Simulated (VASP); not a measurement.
Runs of VASP 6.6.1 on SbW2. The structure is cubic, space group Fm-3m (No. 225). The conventional cell has a = 6.266 Å, b = 6.266 Å, c = 6.266 Å, α = 90.00°, β = 90.00°, γ = 90.00°. Sb (site symmetry m-3m) is surrounded by 8 W at 2.71 Å. Around W (site symmetry -43m) lie 4 Sb at 2.71 Å. The cell comes from a database or a generator and needn't be the stable form of this composition.

```tsv
task	level	potentials or basis	cell	cutoff (eV)	smearing	pressure (GPa)	V0 (Å³/atom)
relaxation of cell and atoms	rev-vdW-DF2	VASP PAW PBE potentials, recommended	relaxed	600	fermi-dirac 0.05 eV	0.0	(b)
single point	PBE	VASP PAW PBE potentials, recommended	as given	520	tetrahedron	0.2	-
relaxation of cell and atoms	PBEsol	VASP PAW PBE potentials, recommended	relaxed	600	fermi-dirac 0.05 eV	-0.1	19.92
relaxation of cell and atoms	PBE	VASP PAW PBE potentials, recommended	relaxed	600	fermi-dirac 0.05 eV	0.1	20.53
relaxation of cell and atoms	optB88-vdW	VASP PAW PBE potentials, recommended	relaxed	600	fermi-dirac 0.05 eV	0.0	(a)
```

Alike in all rows: no spin polarisation; k mesh 7 × 7 × 7.

Estimate the missing entries.

(a) 20.59; (b) 20.29.

Caveats: the PAW data sets were made with another functional, which shifts forces and pressure a little (some runs).

Wall-clock times with 3 atoms in the input: PBE single point, 15 s; PBE cell relaxation, 33 s; PBEsol cell relaxation, 53 s; optB88-vdW cell relaxation, 3 min; rev-vdW-DF2 cell relaxation, 3.6 min. They ran on one MPI rank of Intel Xeon 6975P-C (Granite Rapids). Launch command: `mpirun -np 1 vasp_std > vasp.out`. Each time covers all that its run computed. The hosts were shared with other jobs.

Follow-up:

There is a warning in the output of some of the VASP runs behind these results:

```
Your highest band is occupied at some k-points! Unless you are
performing a calculation for an insulator or semiconductor, without
unoccupied bands, you have included TOO FEW BANDS!! Please increase
the parameter NBANDS in file INCAR to ensure that the highest band
is unoccupied at all k-points. It is always recommended to include
a few unoccupied bands to accelerate the convergence of
molecular-dynamics runs (even for insulators or semiconductors),
since the presence of unoccupied bands improves wavefunction
prediction and helps to suppress 'band-crossings'.
```

With so few bands the highest one wasn't always empty. A run without an empty band can't tell whether further states should be occupied, and if they should, its results are off.

Each run in the table below was done again with the change shown and all else as before. The warning no longer appears. No other runs are compared here.

| run | change | quantity | first run | second run |
| --- | --- | --- | --- | --- |
| SbW2, PBEsol, 7×7×7 mesh | NBANDS default → 28 | relaxed volume per atom (Å³) | 19.92 | 19.92 |
| SbW2, rev-vdW-DF2, 7×7×7 mesh | NBANDS default → 28 | relaxed volume per atom (Å³) | 20.29 | 20.29 |
| SbW2, PBE, 7×7×7 mesh | NBANDS default → 28 | relaxed volume per atom (Å³) | 20.53 | 20.53 |
| SbW2, optB88-vdW, 7×7×7 mesh | NBANDS default → 28 | relaxed volume per atom (Å³) | 20.59 | 20.59 |

The values in the table hardly move, which could only be known by checking.

All runs used VASP 6.6.1, the later ones in a build with local bug fixes. The second runs took 73 s to 18 min each on one core of an Intel Xeon, on a shared host.
